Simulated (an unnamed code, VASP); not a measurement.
Two plane-wave programs on Si3Bi

```
Si Bi
1.0
     0.00000    3.47276    3.47276
     3.47276    0.00000    3.47276
     3.47276    3.47276    0.00000
Si Bi
3 1
Direct
  0.25000 0.25000 0.25000
  0.75000 0.75000 0.75000
  0.50000 0.50000 0.50000
  0.00000 0.00000 0.00000
```

Change from the starting cell: species swapped into the Ti3Os type (Fm-3m, No. 225).

Alike in both runs: task relaxation of cell and atoms; functional PBE; k mesh 4 × 4 × 4; occupations gaussian, width 0.1 eV; no spin polarisation.

```csv
,VASP,unnamed code
version,VASP 6.6.1,unnamed code
potentials or method,"VASP PAW PBE potentials, release 64 (Si, Bi_d), cutoff 600 eV","scalar-relativistic, plane waves, PAW"
valence electrons in the cell,27,27
```

```tsv
	VASP	unnamed code	unnamed code less VASP
gap on the k mesh at the Fermi level, each at its own relaxed structure (eV)	none	none	-
relaxed volume (Å³/atom)	19.20	19.26	+0.063
relaxed length of the cell vector where the two differ most in proportion (Å)	4.771	4.776	+0.0052
```

A gap of «none» marks a metal or a gap that the smearing closes.

The k mesh is coarse, so the values compare programs but aren't converged. Neither program's run includes spin-orbit coupling. Noted on VASP's run: too few bands were computed for a metal, which may touch its energy and stress.

Cost of the runs:

|  | VASP | unnamed code |
| --- | --- | --- |
| wall time | not given | 2.5 s |
| run on | 1 core | 1 thread |
| processor | Intel Xeon 8259CL | Intel Xeon 6975P-C (Granite Rapids) |
| launch command | `mpirun -np 1 vasp_std > vasp.out` | `dft run input.yaml --threads 1 --pin off --max-ram 2560MiB --backend cpu --events-out ev --progress --plain --runs-dir out` |

Each time is that of a single run on a shared host, so it is rough. The unnamed code's time covers its whole relaxation, of 4 steps. The unnamed code was a development build. These times show the scale of the cost.

Follow-up:

There is a warning in the output of the VASP run above:

```
Your highest band is occupied at some k-points! Unless you are
performing a calculation for an insulator or semiconductor, without
unoccupied bands, you have included TOO FEW BANDS!! Please increase
the parameter NBANDS in file INCAR to ensure that the highest band
is unoccupied at all k-points. It is always recommended to include
a few unoccupied bands to accelerate the convergence of
molecular-dynamics runs (even for insulators or semiconductors),
since the presence of unoccupied bands improves wavefunction
prediction and helps to suppress 'band-crossings'.
```

With 17 bands the highest one wasn't always empty. A run without an empty band can't tell whether further states should be occupied, and if they should, its results are off.

The run was repeated with this line in the INCAR, and nothing else changed:

```
NBANDS = 24
```

The warning no longer appears.

|  | first run | second run |
| --- | --- | --- |
| energy per atom, σ → 0 (eV) | -4.3246 | -4.3311 |
| relaxed volume per atom (Å³) | 19.20 | 19.18 |
| relaxed length of the first cell vector (Å) | 4.771 | 4.770 |

With the change the energy per atom falls by 0.0065 eV. As far as this setting goes, the second run's values are the better ones. The other settings and the input cell are as before, and weren't tested.

Both runs used VASP 6.6.1, the later one in a build with local bug fixes that don't change this comparison.
